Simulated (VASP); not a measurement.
Crystal: ScAl5.

```
Sc Al
1.0
     2.81891    0.00000    0.00000
    -1.40945    2.44125    0.00000
     0.00000    0.00000   14.03091
Sc Al
1 5
Direct
  0.66667 0.33333 0.50000
  0.33333 0.66667 0.66667
  0.33333 0.66667 0.00000
  0.33333 0.66667 0.33333
  0.66667 0.33333 0.83333
  0.66667 0.33333 0.16667
```

```yaml
Program: VASP 6.6.1
Task: relaxation of cell and atoms
Functional: PBE
Potentials_or_basis: VASP PAW PBE potentials, release 64 (Sc_sv, Al)
Cutoff: 600 eV
k_mesh: 6 × 6 × 2
Occupations: gaussian, width 0.1 eV
Spin: no spin polarisation
```

At the start: pressure 9.5 GPa; volume 16.09 Å³/atom.

**Question.** How do energy, volume and symmetry change on relaxing?

**Answer.** Over 11 steps the energy falls by 66.4 meV/atom and the volume is 17.93 Å³/atom (+11.4 %); space group P-6m2 (No. 187, to 0.1 Å) before and after.

The path:
```
step  energy change (eV)  largest force (eV/Å)  pressure (GPa)  volume (Å³)
   1              0.0000                0.6821            9.46        96.56
   2             -0.3451                0.2607           -1.84       110.43
   3             -0.3540                0.3138           -0.58       108.32
   4             -0.3851                0.2499           -0.24       107.96
   5             -0.3915                0.1842            0.06       107.72
   6             -0.3915                0.1753            0.10       107.69
   7             -0.3950                0.0965           -0.05       107.84
   8             -0.3964                0.0810           -0.20       108.01
   9             -0.3975                0.0605            0.06       107.57
  10             -0.3977                0.0508            0.17       107.36
  11             -0.3982                0.0202            0.02       107.56
```

Final structure:
```cif
data_structure
_symmetry_space_group_name_H-M 'P 1'
_symmetry_Int_Tables_number 1
_cell_length_a 2.9662
_cell_length_b 2.9662
_cell_length_c 14.1159
_cell_angle_alpha 90.000
_cell_angle_beta 90.000
_cell_angle_gamma 120.000
_cell_volume 107.56
loop_
_atom_site_label
_atom_site_type_symbol
_atom_site_fract_x
_atom_site_fract_y
_atom_site_fract_z
_atom_site_occupancy
Sc1 Sc 0.66667 0.33333 0.50000 1
Al1 Al 0.33333 0.66667 0.67280 1
Al2 Al 0.33333 0.66667 0.00000 1
Al3 Al 0.33333 0.66667 0.32720 1
Al4 Al 0.66667 0.33333 0.83288 1
Al5 Al 0.66667 0.33333 0.16712 1
```

Caveat: the k points lie up to 0.41 Å⁻¹ apart in the final cell; the highest band isn't always empty, so the run may have too few bands.

Run time: the PBE cell relaxation behind this (6 atoms in its input) took 3.8 min on one MPI rank of AMD EPYC 9R45 (Zen 5). Command: `mpirun -np 1 vasp_std > vasp.out`. The host was shared with other jobs.

Follow-up:

The output of the VASP run above holds a warning:

```
Your highest band is occupied at some k-points! Unless you are
performing a calculation for an insulator or semiconductor, without
unoccupied bands, you have included TOO FEW BANDS!! Please increase
the parameter NBANDS in file INCAR to ensure that the highest band
is unoccupied at all k-points. It is always recommended to include
a few unoccupied bands to accelerate the convergence of
molecular-dynamics runs (even for insulators or semiconductors),
since the presence of unoccupied bands improves wavefunction
prediction and helps to suppress 'band-crossings'.
```

With 17 bands the highest one wasn't always empty. A run without an empty band can't tell whether further states should be occupied, and if they should, its results are off.

The run was repeated with this line in the INCAR, all else as before:

```
NBANDS = 24
```

The warning no longer appears.

|  | first run | second run |
| --- | --- | --- |
| relaxed volume per atom (Å³) | 17.93 | 17.93 |
| relaxed length of the first cell vector (Å) | 2.966 | 2.967 |
| relaxed length of the third cell vector (Å) | 14.116 | 14.116 |

Here the values hardly move, which could only be known by checking.

Both runs used VASP 6.6.1, the later one in a build with local bug fixes. The second took 264 s on one core of an Intel Xeon Platinum 8259CL, on a shared host.
